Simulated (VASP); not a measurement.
# TbO2: the band gap up a ladder of functionals, part 7 of 8

Aim: the band gap of TbO2 at many levels of theory on one cell, with the cost of each. LASPH is on for some levels and off for others; the table marks which. The start is a cell from a database of measured crystal structures.

VASP 6.6.1, plane waves and PAW; the level of theory is named at each step.

So far, least gap on mesh and path (eV): step 5 (bands, level LDA) 0.143; step 6 (bands, level PBEsol) 0.223; step 7 (bands, level r2SCAN) 0.656; step 9 (bands, level AM05) 0.246; step 10 (bands, level BLYP) 0.234.

### 12. Bands with HSE06

This step: HSE06, spin-polarised from a ferromagnetic start (one magnetic atom a cell); plane waves and PAW (Tb, O) (VASP 6.6.1).

HSE06 mixes in a quarter of exact exchange at short range, at far higher cost; in semiconductors this cures much of the gap error, while metals seldom gain.

File INCAR:

```
SYSTEM = TbO2
PREC = Accurate
ENCUT = 520
EDIFF = 1E-06
NELM = 100
ISMEAR = 0
SIGMA = 0.02
LREAL = .FALSE.
ALGO = Normal
LHFCALC = .TRUE.
AEXX = 0.25
GGA = PE
HFSCREEN = 0.2
LASPH = .TRUE.
NBANDS = 27
ISPIN = 2
MAGMOM = 6 0 0
LMAXMIX = 6
PRECFOCK = Fast
LORBIT = 11
LWAVE = .FALSE.
LCHARG = .FALSE.
KPAR = 8
```

File POSCAR:

```
TbO2
1.0
    0.0000000000      2.6100000000      2.6100000000
    2.6100000000      0.0000000000      2.6100000000
    2.6100000000      2.6100000000      0.0000000000
Tb O
1 2
Direct
    0.0000000000      0.0000000000      0.0000000000
    0.2500000000      0.2500000000      0.2500000000
    0.7500000000      0.7500000000      0.7500000000
```

File KPOINTS:

```
Automatic mesh
0
Gamma
5 5 5
0 0 0
```

File KPOINTS_OPT:

```
Line mode
6
Line-mode
Reciprocal
  0.00000000   0.00000000   0.00000000 GAMMA
  0.50000000   0.00000000   0.50000000 X

  0.50000000   0.00000000   0.50000000 X
  0.50000000   0.25000000   0.75000000 W

  0.50000000   0.25000000   0.75000000 W
  0.37500000   0.37500000   0.75000000 K

  0.37500000   0.37500000   0.75000000 K
  0.00000000   0.00000000   0.00000000 GAMMA

  0.00000000   0.00000000   0.00000000 GAMMA
  0.50000000   0.50000000   0.50000000 L

  0.50000000   0.50000000   0.50000000 L
  0.62500000   0.25000000   0.62500000 U

  0.62500000   0.25000000   0.62500000 U
  0.50000000   0.25000000   0.75000000 W

  0.50000000   0.25000000   0.75000000 W
  0.50000000   0.50000000   0.50000000 L

  0.50000000   0.50000000   0.50000000 L
  0.37500000   0.37500000   0.75000000 K

  0.62500000   0.25000000   0.62500000 U
  0.50000000   0.00000000   0.50000000 X
```

The projector-augmented-wave data sets are Tb and O (PBE family, release 64).

The run starts from files that an earlier step left in the folder.

Run with:

```sh
$ mpirun -np 8 vasp_std
```

Numbers of over 12 decimals in the logs are rounded to 6 here.

The program printed:

```text
[banner, memory and clock lines left out]
running    8 mpi-ranks, on    1 nodes
[...]
[... a notice as in an earlier step ...]

 LDA part: xc-table for (Slater+PW92), standard interpolation
 found WAVECAR, reading the header
 POSCAR, INCAR and KPOINTS ok, starting setup
[...]
reading WAVECAR
 the WAVECAR file was read successfully
 initial charge from wavefunction
 entering main loop
       N       E                     dE             d eps       ncg     rms          rms(c)
DAV:   1    -0.444168744408E+02   -0.44417E+02   -0.22825E+00  1401   0.101E+02    0.445E+01
DAV:   2    -0.437034025471E+02    0.71347E+00   -0.44912E+00  1478   0.880E+01    0.133E+02
DAV:   3    -0.438885824827E+02   -0.18518E+00   -0.76349E-01  1784   0.173E+01    0.803E+01
DAV:   4    -0.438907654826E+02   -0.21830E-02   -0.43492E-01  1684   0.193E+01    0.217E+01
[...]
DAV:  14    -0.438797351408E+02   -0.16092E-05   -0.13401E-05  1551   0.137E-01    0.294E-01
DAV:  15    -0.438797363680E+02   -0.12272E-05   -0.61802E-06  1337   0.492E-02    0.182E-01
DAV:  16    -0.438797362345E+02    0.13351E-06   -0.11985E-06   773   0.389E-02
   1 F= -.43879736E+02 E0= -.43879736E+02  d E =-.133475E-18  mag=     7.0000
 Start KPOINTS_OPT (optional k-point list driver)
k-point batch [1-10\60]
       N       E                     dE             ncg
DAV:   1    -0.734638788535E+03   -0.98317E+04     1601
DAV:   2    -0.290977145511E+04   -0.21751E+04     1357
DAV:   3    -0.324073442659E+04   -0.33096E+03     1352
DAV:   4    -0.327120225469E+04   -0.30468E+02     1903
[...]
DAV:   9    -0.327443094036E+04   -0.84339E-04     1744
DAV:  10    -0.327443094641E+04   -0.60556E-05     1224
DAV:  11    -0.327443094688E+04   -0.47244E-06      856
[...]
k-point batch [51-60\60]
       N       E                     dE             ncg
DAV:   1    -0.854497297172E+03   -0.12306E+05     1583
DAV:   2    -0.291703991897E+04   -0.20625E+04     1364
DAV:   3    -0.322879298016E+04   -0.31175E+03     1366
DAV:   4    -0.325897646190E+04   -0.30183E+02     1966
[...]
DAV:   9    -0.326169916737E+04   -0.65318E-04     1776
DAV:  10    -0.326169917138E+04   -0.40157E-05     1080
DAV:  11    -0.326169917164E+04   -0.25958E-06      720
```

Run time: 34 min. Hardware: 8 MPI ranks of Intel Xeon Platinum 8488C (Sapphire Rapids), shared host; peak memory 2.6 GiB.

OUTCAR, selected parts (step 12):

```text
 POSITION                                       TOTAL-FORCE (eV/Angst)
 -----------------------------------------------------------------------------------
      0.00000      0.00000      0.00000         0.000000      0.000000      0.000000
      1.30500      1.30500      1.30500        -0.000000     -0.000000     -0.000000
      3.91500      3.91500      3.91500         0.000000      0.000000      0.000000
 -----------------------------------------------------------------------------------
    total drift:                                0.000001     -0.000000     -0.000003

  FREE ENERGIE OF THE ION-ELECTRON SYSTEM (eV)
  ---------------------------------------------------
  free  energy   TOTEN  =       -43.8797362345 eV

  energy  without entropy=      -43.8797362345  energy(sigma->0) =      -43.87973623

 magnetization (x)
# of ion       s       p       d       f       tot
--------------------------------------------------
    1       -0.006  -0.050   0.013   6.542   6.499
    2        0.006   0.175   0.000   0.000   0.181
    3        0.006   0.175   0.000   0.000   0.181
--------------------------------------------------
tot          0.006   0.301   0.013   6.542   6.862

[... 1 part as in an earlier step ...]

[... 2 further parts left out ...]
[key lines of the parts left out:]
E-fermi :   1.9385
```

Spin up. The electronic bands at the labelled points (eV, zero at the valence-band top; v1 is the highest filled band, c1 the lowest empty one):

```
          point     v4     v3     v2     v1    c1    c2     c3
              Γ  -5.14  -0.46  -0.46  -0.46  6.45  6.45   8.00
0.60 of the way  -3.93  -2.10  -0.63  -0.63  6.87  7.57  10.86
              X  -2.71  -1.43  -1.43   0.00  6.31  8.34   8.99
0.60 of the way  -2.48  -1.73  -1.34  -0.12  6.74  8.15   9.17
              W  -2.12  -2.12  -1.29  -0.20  7.06  7.94   9.55
0.60 of the way  -2.47  -2.06  -1.15  -0.27  6.80  8.07   9.36
              K  -2.67  -2.09  -1.10  -0.30  6.67  8.14   9.35
0.60 of the way  -3.56  -1.86  -1.47  -0.41  6.91  7.26   9.30
              Γ  -5.14  -0.46  -0.46  -0.46  6.45  6.45   8.00
0.60 of the way  -3.14  -1.88  -1.22  -1.22  7.21  7.21   9.18
              L  -2.50  -2.18  -1.39  -1.39  7.22  7.22   9.52
0.40 of the way  -3.12  -1.62  -1.59  -1.06  7.00  7.49   9.51
              U  -2.67  -2.09  -1.10  -0.30  6.67  8.14   9.35
0.40 of the way  -2.47  -2.06  -1.15  -0.27  6.80  8.07   9.36
              W  -2.12  -2.12  -1.29  -0.20  7.06  7.94   9.55
0.60 of the way  -3.20  -1.66  -1.45  -1.03  6.99  7.54   9.51
              L  -2.50  -2.18  -1.39  -1.39  7.22  7.22   9.52
0.40 of the way  -3.12  -1.62  -1.59  -1.06  7.00  7.49   9.51
              K  -2.67  -2.09  -1.10  -0.30  6.67  8.14   9.35
      jump to U  -2.67  -2.09  -1.10  -0.30  6.67  8.14   9.35
0.60 of the way  -2.71  -1.55  -1.37  -0.04  6.41  8.30   9.03
              X  -2.71  -1.43  -1.43   0.00  6.31  8.34   8.99
```

Of the projections kept (Tb, O), the largest for each band there; the rest of the weight can lie on other orbitals:

```
point      v4      v3      v2      v1       c1       c2       c3
    Γ  O 0.79  O 0.94  O 0.94  O 0.94  Tb 1.00  Tb 1.00   O 0.59
    X  O 0.86  O 0.87  O 0.87  O 0.96  Tb 0.72  Tb 1.00  Tb 0.85
    W  O 0.87  O 0.87  O 0.86  O 0.96  Tb 0.65  Tb 0.95  Tb 0.85
    K  O 0.85  O 0.85  O 0.89  O 0.95  Tb 0.73  Tb 0.93  Tb 0.83
    Γ  O 0.79  O 0.94  O 0.94  O 0.94  Tb 1.00  Tb 1.00   O 0.59
    L  O 0.92  O 0.89  O 0.90  O 0.90  Tb 0.96  Tb 0.96  Tb 0.88
```

The electronic bands as a text plot (rows in eV, shown from -5.7 to 8.0 only):

```
    7.7 |+   ++       +   ++++   ++         ++   ++++++   ++
    7.1 |   +++      +++      ++     ++++++++    ++++++++++
    6.6 |+++   ++++++   ++++++  +++++        ++++          ++++++
    6.0 |
    5.4 |
    4.9 |
    4.3 |
    3.7 |
    3.1 |
    2.6 |
    2.0 |
    1.4 |
    0.8 |
    0.3 |        *                                              *
   -0.3 |****     ********  *******           ******        ****
   -0.9 |    ****       ****    *  ***      *****  ****   ****
   -1.4 | **     *******      **     ********    **  ******   ***
   -2.0 |    **     ******  ****      ** *** ********  *** ****
   -2.6 |   *    ***** *******          ****   **  *   ***   ****
   -3.2 |      **  **   ****          **    ****    ***   *****
   -3.7 |   ***      * *  ******           **   *   **** **
   -4.3 |   ***       *   ******     *********   ***********
   -4.9 |***         *****    ********        ****          **
   -5.5 |      ******                                         ***
         Γ       X    W  K        Γ      L     U  W     L   K|U X
```

The gap is 1.89 eV, between states of opposite spin. Against LDA that is +1.74 eV; this run took 46 times the core time, on fewer points of the path.

### 13. Bands with r2SCANh

This step: r2SCANh, spin-polarised from a ferromagnetic start (one magnetic atom a cell); plane waves and PAW (Tb, O) (VASP 6.6.1).

r2SCANh replaces a tenth of the r2SCAN exchange by exact exchange.

Changes to INCAR since step 12:

```diff
@@ -10,5 +10,4 @@
 LHFCALC = .TRUE.
-AEXX = 0.25
-GGA = PE
-HFSCREEN = 0.2
+AEXX = 0.1
+METAGGA = R2SCAN
 LASPH = .TRUE.
@@ -19,2 +18,3 @@
 PRECFOCK = Fast
+HFRCUT = -1
 LORBIT = 11
```

POSCAR is that of step 12.

KPOINTS is that of step 12.

KPOINTS_OPT is that of step 12.

Run with:

```sh
$ mpirun -np 8 vasp_std
```

The program printed:

```text
[banner, memory and clock lines left out]
running    8 mpi-ranks, on    1 nodes
[...]
[... a notice as in an earlier step ...]

 [... a notice as in an earlier step ...]

 LDA part: xc-table for (None), standard interpolation
 found WAVECAR, reading the header
 POSCAR, INCAR and KPOINTS ok, starting setup
[...]
HFRCUT set to (new)   10.199784
 reading WAVECAR
 the WAVECAR file was read successfully
 initial charge from wavefunction
 entering main loop
       N       E                     dE             d eps       ncg     rms          rms(c)
DAV:   1    -0.656136338888E+02   -0.65614E+02   -0.20482E+00  1459   0.656E+01    0.412E+01
DAV:   2    -0.652191290720E+02    0.39450E+00   -0.66072E+00  1407   0.111E+02    0.101E+02
DAV:   3    -0.652714103244E+02   -0.52281E-01   -0.28132E+00  1409   0.786E+01    0.644E+01
DAV:   4    -0.652122033561E+02    0.59207E-01   -0.28300E+00  1465   0.786E+01    0.869E+01
[...]
DAV:  98    -0.652229829051E+02    0.58938E-02   -0.15921E+00  1446   0.462E+01    0.527E+01
DAV:  99    -0.652287841942E+02   -0.58013E-02   -0.91817E-01  1398   0.463E+01    0.527E+01
DAV: 100    -0.652229394080E+02    0.58448E-02   -0.15908E+00  1446   0.462E+01
 [... a notice as in an earlier step ...]

   1 F= -.65222939E+02 E0= -.65222939E+02  d E =-.369321E-13  mag=     7.0000
 Start KPOINTS_OPT (optional k-point list driver)
k-point batch [1-10\60]
       N       E                     dE             ncg
DAV:   1    -0.484389751760E+03   -0.95815E+04     1577
DAV:   2    -0.262093250972E+04   -0.21365E+04     1382
DAV:   3    -0.292531563591E+04   -0.30438E+03     1427
DAV:   4    -0.295372763174E+04   -0.28412E+02     1966
[...]
DAV:   9    -0.295655417396E+04   -0.42767E-04     1712
DAV:  10    -0.295655417636E+04   -0.24018E-05     1200
DAV:  11    -0.295655417654E+04   -0.18204E-06      808
[...]
k-point batch [51-60\60]
       N       E                     dE             ncg
DAV:   1    -0.600457853464E+03   -0.12052E+05     1579
DAV:   2    -0.263470515651E+04   -0.20342E+04     1427
DAV:   3    -0.291626109570E+04   -0.28156E+03     1477
DAV:   4    -0.294409345776E+04   -0.27832E+02     1996
[...]
DAV:   9    -0.294609825980E+04   -0.30251E-04     1632
DAV:  10    -0.294609826166E+04   -0.18638E-05     1072
DAV:  11    -0.294609826194E+04   -0.28111E-06      744
```

Elapsed: 72 min, on 8 MPI ranks; peak memory 1.9 GiB.

OUTCAR, selected parts (step 13):

```text
  exchange ACFDT corr.  =         0.00000000  see jH, gK, PRB 81, 115126

 spin component 1
 k-point     1 :       0.0000    0.0000    0.0000
  band No.  band energies     occupation
    ...
     15      -2.7007      1.00000
     16      -2.7007      1.00000
     17       1.8558      1.00000
     18       1.8559      1.00000
     19       1.8559      1.00000
     20       8.3905      0.00000
     21       8.3905      0.00000
     22       9.9445      0.00000
     23      14.9157      0.00000
     24      14.9161      0.00000
    ...

 k-point     2 :       0.2000    0.0000    0.0000
  band No.  band energies     occupation
    ...
     15      -2.3178      1.00000
     16      -1.6588      1.00000
     17       1.0615      1.00000
     18       1.3952      1.00000
     19       1.3955      1.00000
     20       8.8807      0.00000
     21       8.8807      0.00000
     22      10.9500      0.00000
     23      13.8390      0.00000
     24      14.3835      0.00000
    ...

 POSITION                                       TOTAL-FORCE (eV/Angst)
 -----------------------------------------------------------------------------------
      0.00000      0.00000      0.00000         0.000000      0.000000      0.000000
      1.30500      1.30500      1.30500         0.000000      0.000000      0.000000
      3.91500      3.91500      3.91500        -0.000000     -0.000000     -0.000000
 -----------------------------------------------------------------------------------
    total drift:                                0.000025      0.000198     -0.000019

  FREE ENERGIE OF THE ION-ELECTRON SYSTEM (eV)
  ---------------------------------------------------
  free  energy   TOTEN  =       -65.2229394080 eV

  energy  without entropy=      -65.2229394080  energy(sigma->0) =      -65.22293941

 magnetization (x)
# of ion       s       p       d       f       tot
--------------------------------------------------
    1       -0.013  -0.087   0.028   6.305   6.232
    2        0.006   0.253   0.000   0.000   0.259
    3        0.006   0.253   0.000   0.000   0.259
--------------------------------------------------
tot         -0.002   0.418   0.028   6.305   6.749

[... 8 parts as in an earlier step ...]

[... 16 further parts left out ...]
[key lines of the parts left out:]
E-fermi :   2.2409
```

EDIFF was not reached within NELM cycles, so the run counts as unconverged.

### Getting the failed run to converge

The band run in step 13 didn't reach self-consistency in the 100 steps that NELM allowed. Late in its longest cycle it stood at:

```text
DAV:  98    -0.652229829051E+02    0.58938E-02   -0.15921E+00  1446   0.462E+01    0.527E+01
DAV:  99    -0.652287841942E+02   -0.58013E-02   -0.91817E-01  1398   0.463E+01    0.527E+01
DAV: 100    -0.652229394080E+02    0.58448E-02   -0.15908E+00  1446   0.462E+01
```

VASP says so:

```text
 -----------------------------------------------------------------------------
|                                                                             |
|           W    W    AA    RRRRR   N    N  II  N    N   GGGG   !!!           |
|           W    W   A  A   R    R  NN   N  II  NN   N  G    G  !!!           |
|           W    W  A    A  R    R  N N  N  II  N N  N  G       !!!           |
|           W WW W  AAAAAA  RRRRR   N  N N  II  N  N N  G  GGG   !            |
|           WW  WW  A    A  R   R   N   NN  II  N   NN  G    G                |
|           W    W  A    A  R    R  N    N  II  N    N   GGGG   !!!           |
|                                                                             |
|     The electronic self-consistency was not achieved in the given           |
|     number of steps (NELM). The forces and other quantities evaluated       |
|     might not be reliable so examine the results carefully. If you find     |
|     spurious results, we suggest increasing NELM, if you were close to      |
|     convergence or switching to a different ALGO or adjusting the           |
|     density mixing parameters otherwise.                                    |
|                                                                             |
 -----------------------------------------------------------------------------
```

The new tries, beside the failed run:

| run | outcome | wall time |
| --- | --- | --- |
| first run | not converged after 100 cycles | 72 min |
| the same settings | not converged after 100 cycles | 32 min |
| more electronic steps | stopped with an error | 21 min |
| gentler mixing of the density and more electronic steps | converged after 66 cycles | 22 min |

The first run was on 8 MPI ranks of Intel Xeon Platinum 8488C (Sapphire Rapids), shared host. The new runs used another build of VASP 6.6.1, on 32 MPI ranks of AMD EPYC (Zen 3) in a virtual machine, shared host. The input that worked differs from the first in these lines:

```diff
-NELM = 100
+NELM = 400
+AMIN = 0.01
+AMIX = 0.1
+BMIX = 1
+AMIX_MAG = 0.4
+BMIX_MAG = 1
```

VASP rounds the bands to 28 for these ranks. Started by `mpirun -np 32 vasp_std`, it ends with:

```text
DAV:  64    -0.651432838402E+02   -0.12937E-05   -0.25142E-07   560   0.582E-03    0.434E-01
DAV:  65    -0.651432849523E+02   -0.11121E-05   -0.19389E-07   560   0.584E-03    0.390E-01
DAV:  66    -0.651432859154E+02   -0.96309E-06   -0.18147E-07   560   0.519E-03
   1 F= -.65143286E+02 E0= -.65143286E+02  d E =-.183120E-18  mag=     7.0000
```

Among its results: energy -65.1433 eV; gap 1.586 eV; moment of the cell 7.000 μB. It met EDIFF with the density's residual, rms(c), still at 0.039, so the density is only roughly settled. The atoms that started with a large moment end with +6.38 μB. A cycle that is hard to converge can have several self-consistent states close together, and this doesn't show that it found the lowest.

[end of part 7 of 8]

[Lines on the potential files, build, host, timing and source positions are cut from VASP's logs without a mark.]

[Logs are printed without paths, hosts, clocks, repeated set-up lines and the standing remarks that a program may print on its own settings, such as how far it seeks lower states.]

[Hosts, paths, dates, database ids (printed as entryN), source tags and the programs' standing remarks are cut or masked in the printed files.]

[In band tables of VASP the shares of atoms and orbitals are scaled to a sum of 1 inside the atoms' spheres.]
